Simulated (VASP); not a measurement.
# GaAs (I-4m2) in VASP: notebook

The runs below take GaAs through dielectric tensor, with r2SCAN.

Program: VASP 6.6.1. These are calculated values, not measurements. Logs are shortened: lines on timing, memory, paths and dates and some standing lists are left out, and cuts for length are marked.

## 1. The cell of the first run

The structure is tetragonal, space group I-4m2 (No. 119). Conventional cell: a = 3.926 Å, b = 3.926 Å, c = 5.762 Å, α = 90.00°, β = 90.00°, γ = 90.00°. Within 3.2 Å of Ga (site symmetry -4m2) lie 4 As at 2.44 Å. As (site symmetry -4m2) has 4 Ga at 2.44 Å within 3.2 Å.

## 2. Dielectric tensor, r2SCAN (epitaxial xy strain -2.0%)

INCAR

```
PREC = Accurate
ENCUT = 520
EDIFF = 1E-8
ISMEAR = 0
SIGMA = 0.01
LREAL = False
LASPH = True
NELM = 80
ALGO = Normal
ISIF = 2
LWAVE = False
LCHARG = False
METAGGA = R2SCAN
LMIXTAU = True
LCALCEPS = True
```

KPOINTS

```
regular mesh
0
Gamma
  6 6 6
```

POSCAR

```
GaAs
1.0
    0.0000000000      2.7764233935      2.8810310456
    2.7764233935      0.0000000000      2.8810310456
    2.7764233935      2.7764233935      0.0000000000
Ga As
1 1
Direct
    0.0000000000      0.0000000000      0.0000000000
    0.2500000000      0.2500000000      0.2500000000
```

Potentials or basis: VASP PAW PBE potentials, release 64 (Ga_d, As).

Launch:

```bash
$ cat potpaw_PBE.64/Ga_d/POTCAR potpaw_PBE.64/As/POTCAR > POTCAR
$ mpirun -np 1 vasp_std > vasp.out
```

OUTCAR:

```text
PREC = Accurate
   ENCUT = 520
   EDIFF = 1E-8
   ISMEAR = 0
   LREAL = False
   LASPH = True
   NELM = 80
   ISIF = 2
   METAGGA = R2SCAN

 ion  position               nearest neighbor table
   1  0.000  0.000  0.000-   2 2.44   2 2.44   2 2.44   2 2.44
   2  0.250  0.250  0.250-   1 2.44   1 2.44   1 2.44   1 2.44

  LATTYP: Found a body centered tetragonal cell.
 ALAT       =     3.9264556180
 C/A-ratio  =     1.4674970640

  Lattice vectors:

 A1 = (  -2.7764233935,   0.0000000000,   2.8810310456)
 A2 = (   2.7764233935,   0.0000000000,   2.8810310456)
 A3 = (   0.0000000000,   2.7764233935,  -2.8810310456)

Analysis of symmetry for initial positions (statically):
=====================================================================
 Subroutine PRICEL returns:
 Original cell was already a primitive cell.

 Routine SETGRP: Setting up the symmetry group for a
 body centered tetragonal supercell.

 Subroutine GETGRP returns: Found  8 space group operations
 (whereof  8 operations were pure point group operations)
 out of a pool of 16 trial point group operations.

The static configuration has the point symmetry D_2d.

Analysis of symmetry for dynamics (positions and initial velocities):
=====================================================================
 Subroutine PRICEL returns:
 Original cell was already a primitive cell.

 Routine SETGRP: Setting up the symmetry group for a
 body centered tetragonal supercell.

 Subroutine GETGRP returns: Found  8 space group operations
 (whereof  8 operations were pure point group operations)
 out of a pool of 16 trial point group operations.

The dynamic configuration has the point symmetry D_2d.

 Subroutine INISYM returns: Found  8 space group operations
 (whereof  8 operations are pure point group operations),
 and found     1 'primitive' translations

----------------------------------------------------------------------------------------

                                     Primitive cell

  volume of cell :      44.4170

  direct lattice vectors                    reciprocal lattice vectors
     0.000000000  2.776423394  2.881031046    -0.180087807  0.180087807  0.173548980
     2.776423394  0.000000000  2.881031046     0.180087807 -0.180087807  0.173548980
     2.776423394  2.776423394  0.000000000     0.180087807  0.180087807 -0.173548980

  length of vectors
     4.001108190  4.001108190  3.926455618     0.308192286  0.308192286  0.308192286

  position of ions in fractional coordinates (direct lattice)
     0.000000000  0.000000000  0.000000000
     0.250000000  0.250000000  0.250000000

  ion indices of the primitive-cell ions
   primitive index   ion index
                 1           1
                 2           2

----------------------------------------------------------------------------------------

 KPOINTS: regular mesh

Automatic generation of k-mesh.
 Grid dimensions read from file:
 generate k-points for:    6    6    6

 Generating k-lattice:

  Cartesian coordinates                     Fractional coordinates (reciprocal lattice)
    -0.030014634  0.030014634  0.028924830     0.166666667  0.000000000  0.000000000
     0.030014634 -0.030014634  0.028924830     0.000000000  0.166666667  0.000000000
     0.030014634  0.030014634 -0.028924830     0.000000000  0.000000000  0.166666667

  Length of vectors
     0.051365381  0.051365381  0.051365381

  Shift w.r.t. Gamma in fractional coordinates (k-lattice)
     0.000000000  0.000000000  0.000000000

 Subroutine IBZKPT returns following result:
 ===========================================

 Found     30 irreducible k-points:

 Following reciprocal coordinates:
            Coordinates               Weight
  0.000000  0.000000  0.000000      1.000000
  0.166667  0.000000  0.000000      8.000000
  0.333333  0.000000  0.000000      8.000000
  0.500000  0.000000  0.000000      4.000000
  0.166667  0.166667  0.000000      2.000000
  0.333333  0.166667  0.000000      8.000000
[... 16 lines left out ...]
  0.333333  0.000000  0.333333      4.000000
  0.500000 -0.000000  0.333333     16.000000
 [... further k-points ...]
   k-points           NKPTS =     30   k-points in BZ     NKDIM =     30   number of bands    NBANDS=     13
   number of dos      NEDOS =    301   number of ions     NIONS =      2
   total plane-waves  NPLWV =  27000
   dimension x,y,z NGX =    30 NGY =   30 NGZ =   30
   dimension x,y,z NGXF=    60 NGYF=   60 NGZF=   60
   ions per type =               1   1
   NGX,Y,Z   is equivalent  to a cutoff of  12.46, 12.46, 12.70 a.u.
   NGXF,Y,Z  is equivalent  to a cutoff of  24.93, 24.93, 25.40 a.u.
 SYSTEM =  unknown system
   PREC   = accura    normal or accurate (medium, high low for compatibility)
   ISTART =      0    job   : 0-new  1-cont  2-samecut
   ICHARG =      2    charge: 1-file 2-atom 10-const
   ISPIN  =      1    spin polarized calculation?
   LNONCOLLINEAR =      F non collinear calculations
   LSORBIT =      F    spin-orbit coupling
   LASPH  =      T    aspherical Exc in radial PAW
   ENCUT  =  520.0 eV  38.22 Ry    6.18 a.u.   7.44  7.44  7.30*2*pi/ulx,y,z
   NELM   =     80;   NELMIN=  2; NELMDL= -5     # of ELM steps
   EDIFF  = 0.1E-07   stopping-criterion for ELM
   LREAL  =      F    real-space projection
   EDIFFG = 0.1E-06   stopping-criterion for IOM
   NSW    =      0    number of steps for IOM
   IBRION =     -1    ionic relax: 0-MD 1-quasi-New 2-CG
   NFREE  =      0    steps in history (QN), initial steepest desc. (CG)
   ISIF   =      2    stress and relaxation
   ISYM   =      2    0-nonsym 1-usesym 2-fastsym
   POTIM  = 0.5000    time-step for ionic-motion
   TEBEG  =    0.0;   TEEND  =   0.0 temperature during run
   PSTRESS=    0.0 pullay stress
   NELECT =      18.0000    total number of electrons
   NUPDOWN=      -1.0000    fix difference up-down
   EMIN   =  10.00;   EMAX   =-10.00  energy-range for DOS
   EFERMI =   0.00;   METHOD = LEGACY
   ISMEAR =     0;   SIGMA  =   0.01  broadening in eV -4-tet -1-fermi 0-gaus
   EFERMI_NEDOS =   21; number of points for ismear=-14 and -15
   IALGO  =     38    algorithm
   IMIX   =      4    mixing-type and parameters
     AMIX     =   0.40;   BMIX     =  1.00
     AMIX_MAG =   1.60;   BMIX_MAG =  1.00
  volume/ion in A,a.u.               =      22.21       149.87
  Fermi-wavevector in a.u.,A,eV,Ry     =   1.211479  2.289363 19.969017  1.467681
  Thomas-Fermi vector in A             =   2.346993
   LORBIT       =      0    0 simple, 1 ext, 2 COOP (PROOUT), +10 PAW based schemes
   METAGGA = R2SCAN    functional components
   LHFCALC =     F    Hartree Fock is set to
   AEXX    =    0.0000 exact exchange contribution
   IVDW    =     0    specifies the selected vdW correction
   LEPSILON=     F    determine dielectric tensor
   LRPA    =     F    only Hartree local field effects (RPA)
   LRPA       =     F
 non-spin polarized calculation
 Gauss-broadening in eV      SIGMA  =   0.01
  energy-cutoff  :      520.00
  volume of cell :       44.42
 maximum number of plane-waves:      1217
 NGX is ok and might be reduce to    30
   NGX = 15   NGY = 15   NGZ = 15

 number of electron      18.0000007 magnetization

 Free energy of the ion-electron system (eV)
  ---------------------------------------------------
  ext. energy  EPLUGINS =         0.00000000
  ---------------------------------------------------
  free energy    TOTEN  =       -27.02086542 eV

  energy without entropy =      -27.02086542  energy(sigma->0) =      -27.02086542

 E-fermi :   3.9778     XC(G=0): -10.3358

 val. band max:        3.9274713688   @ k =   0.0000   0.0000   0.0000
 cond. band min:   10000.0000000000   @ k =   0.0000   0.0000   0.0000
 fundamental gap:   9996.0725286311
 Fermi energy:         3.9777942942

 k-point     1 :       0.0000    0.0000    0.0000
  band No.  band energies     occupation
      1     -11.4339      2.00000
      2     -11.4252      2.00000
      3     -11.4236      2.00000
      4     -11.3367      2.00000
      5     -11.3312      2.00000
      6      -9.4865      2.00000
      7       3.6886      2.00000
      8       3.9273      2.00000
      9       3.9275      2.00000
     10   10000.0000      0.00000
     11   10000.0000      0.00000
     12   10000.0000      0.00000
     13   10000.0000      0.00000

 k-point     2 :       0.1667    0.0000    0.0000
  band No.  band energies     occupation
      1     -11.4561      2.00000
      2     -11.4238      2.00000
      3     -11.4170      2.00000
      4     -11.3373      2.00000
      5     -11.3308      2.00000
      6      -9.1401      2.00000
      7       1.1390      2.00000
      8       3.3427      2.00000
      9       3.5520      2.00000
     10   10000.0000      0.00000
     11   10000.0000      0.00000
     12   10000.0000      0.00000
     13   10000.0000      0.00000

 k-point     3 :       0.3333    0.0000    0.0000
  band No.  band energies     occupation
      1     -11.5021      2.00000
      2     -11.4124      2.00000
      3     -11.4058      2.00000
      4     -11.3364      2.00000
      5     -11.3278      2.00000
      6      -8.2477      2.00000
      7      -1.7104      2.00000
      8       2.7206      2.00000
      9       3.0132      2.00000
     10   10000.0000      0.00000
     11   10000.0000      0.00000
     12   10000.0000      0.00000
     13   10000.0000      0.00000
[... 305 lines left out ...]
 k-point    23 :       0.3333    0.0000    0.3333
  band No.  band energies     occupation
      1     -11.5308      2.00000
      2     -11.3890      2.00000
      3     -11.3857      2.00000
      4     -11.3578      2.00000
      5     -11.3201      2.00000
      6      -7.7735      2.00000
      7      -1.5642      2.00000
      8       1.3861      2.00000
      9       1.4500      2.00000
     10   10000.0000      0.00000
     11   10000.0000      0.00000
     12   10000.0000      0.00000
     13   10000.0000      0.00000

 k-point    24 :       0.5000   -0.0000    0.3333
  band No.  band energies     occupation
      1     -11.5450      2.00000
      2     -11.3840      2.00000
      3     -11.3797      2.00000
      4     -11.3574      2.00000
      5     -11.3200      2.00000
      6      -7.0210      2.00000
      7      -2.7254      2.00000
      8       0.3804      2.00000
      9       1.2460      2.00000
     10   10000.0000      0.00000
     11   10000.0000      0.00000
     12   10000.0000      0.00000
     13   10000.0000      0.00000

 [... further k-points ...]

------------------------ aborting loop because EDIFF is reached ----------------------------------------

            Ionic dipole moment: p[ion]=(     6.94106     6.94106     7.20258 ) |e| Angst

 Total electronic dipole moment: p[elc]=(     0.01892     0.01892     0.04398 ) |e| Angst

 MACROSCOPIC STATIC DIELECTRIC TENSOR (including local field effects)
 ------------------------------------------------------
          10.653127     0.000000     0.000000
           0.000000    10.653127     0.000000
           0.000000     0.000000    10.945014
 ------------------------------------------------------

 PIEZOELECTRIC TENSOR (including local field effects) (e Angst)
          XX          YY          ZZ          XY          YZ          ZX
  --------------------------------------------------------------------------------
  x     0.00000    -0.00000     0.00000     0.00000    -2.28068     0.00000
  y    -0.00000     0.00000     0.00000     0.00000     0.00000    -2.28071
  z     0.00000     0.00000     0.00000    -2.10925     0.00000     0.00000

 PIEZOELECTRIC TENSOR (including local field effects) (C/m^2)
          XX          YY          ZZ          XY          YZ          ZX
  --------------------------------------------------------------------------------
  x     0.00000    -0.00000     0.00000     0.00000    -0.82267     0.00000
  y    -0.00000     0.00000     0.00000     0.00000     0.00000    -0.82268
  z     0.00000     0.00000     0.00000    -0.76083     0.00000     0.00000

 BORN EFFECTIVE CHARGES (including local field effects) (in |e|, cummulative output)
 ---------------------------------------------------------------------------------
 ion    1
    1     2.04326     0.00000     0.00000
    2     0.00000     2.04326     0.00000
    3     0.00000     0.00000     2.23038
 ion    2
    1    -2.04326     0.00000    -0.00000
    2     0.00000    -2.04326    -0.00000
    3     0.00000     0.00000    -2.23038

  FORCE on cell =-STRESS in cart. coord.  units (eV):
  Direction    XX          YY          ZZ          XY          YZ          ZX
  --------------------------------------------------------------------------------------
  -------------------------------------------------------------------------------------
  Total        0.7882682      0.7882682      0.0381340      0.0000000      0.0000000      0.0000000
  in kB       28.4338248     28.4338248      1.3755424      0.0000000      0.0000000      0.0000000
  external PRESSURE =      19.4143974 kB  Pullay stress =       0.0000000 kB

 VOLUME and BASIS-vectors are now :
 -----------------------------------------------------------------------------
  energy-cutoff  :      520.00
  volume of cell :       44.42
      direct lattice vectors                 reciprocal lattice vectors
     0.000000000  2.776423394  2.881031046    -0.180087807  0.180087807  0.173548980
     2.776423394  0.000000000  2.881031046     0.180087807 -0.180087807  0.173548980
     2.776423394  2.776423394  0.000000000     0.180087807  0.180087807 -0.173548980

 POSITION                                       TOTAL-FORCE (eV/Angst)
 -----------------------------------------------------------------------------------
      0.00000      0.00000      0.00000        -0.000000     -0.000000     -0.000000
      1.38821      1.38821      1.44052         0.000000      0.000000      0.000000
 -----------------------------------------------------------------------------------
    total drift:                                0.000010      0.000010     -0.000015

  FREE ENERGIE OF THE ION-ELECTRON SYSTEM (eV)
  ---------------------------------------------------
  free  energy   TOTEN  =       -27.0208654177 eV

  energy  without entropy=      -27.0208654177  energy(sigma->0) =      -27.02086542
```

Run time: 62 min. Hardware: 1 thread of Intel Xeon Platinum 8488C (Sapphire Rapids), shared host; peak memory 0.4 GiB.

What came out:

* Band gap on the k mesh: 1.04 eV
* Electronic dielectric tensor (diagonal): 10.65, 10.65, 10.95
* Born charges (mean of the diagonal): Ga +2.11; As -2.11 e

Electronic dielectric tensor:
```
10.65  0.00  0.00
 0.00 10.65  0.00
 0.00  0.00 10.95
```

Born effective charge tensors (e):
atom 1, Ga
```
2.04 0.00 0.00
0.00 2.04 0.00
0.00 0.00 2.23
```
atom 2, As
```
-2.04  0.00  0.00
 0.00 -2.04  0.00
 0.00  0.00 -2.23
```

Dipole moments of the cell (e·Å, modulo the quantum; the electronic one includes what the last applied field induces): ionic 6.941, 6.941, 7.203; electronic 0.019, 0.019, 0.044

Caveat: the cell differs from its parent crystal (epitaxial xy strain -2.0%); the PAW data sets were made with another functional, which shifts forces and pressure a little. A k mesh can miss the band edges.

(Part 1 of 2 ends here.)

Where the log of VASP gives a gap of about 10000 eV, its empty bands hold a placeholder energy. The results here don't use that gap.

A second look at the settings:

The output of one of the VASP runs behind these results (GaAs, r2SCAN, 6×6×6 mesh) holds a warning:

```
One or more components of EFIELD_PEAD are too large for comfort. In
all probability, you are too near to the onset of Zener tunneling.
Possible SOLUTIONS:
) Choose a smaller electric field.
) Use a less dense grid of k-points.
```

The finite field is too strong for this gap and k mesh. Near the onset of Zener tunnelling the polarised state is no longer stable, and the response needn't be linear. A weaker field also needs a tight EDIFF, as the signal shrinks with it.

The run was repeated with this line in the INCAR, all else as before:

```
EFIELD_PEAD = 0.002 0.002 0.002
```

The warning no longer appears.

|  | first run | second run |
| --- | --- | --- |
| electronic dielectric constant, mean of the diagonal | 10.75 | 10.59 |
| largest Born charge in size, mean of the diagonal (e) | 2.11 | 2.09 |

With the change the dielectric constant falls by 0.16 (1.5 %). The weaker field's signal is nearer the noise of the electronic convergence, so the difference is a guide to the uncertainty rather than a correction.

Both runs used VASP 6.6.1, the later one in a build with local bug fixes that don't change this comparison. The second took 18 min on one core of an Intel Xeon 6975P-C, on a shared host.
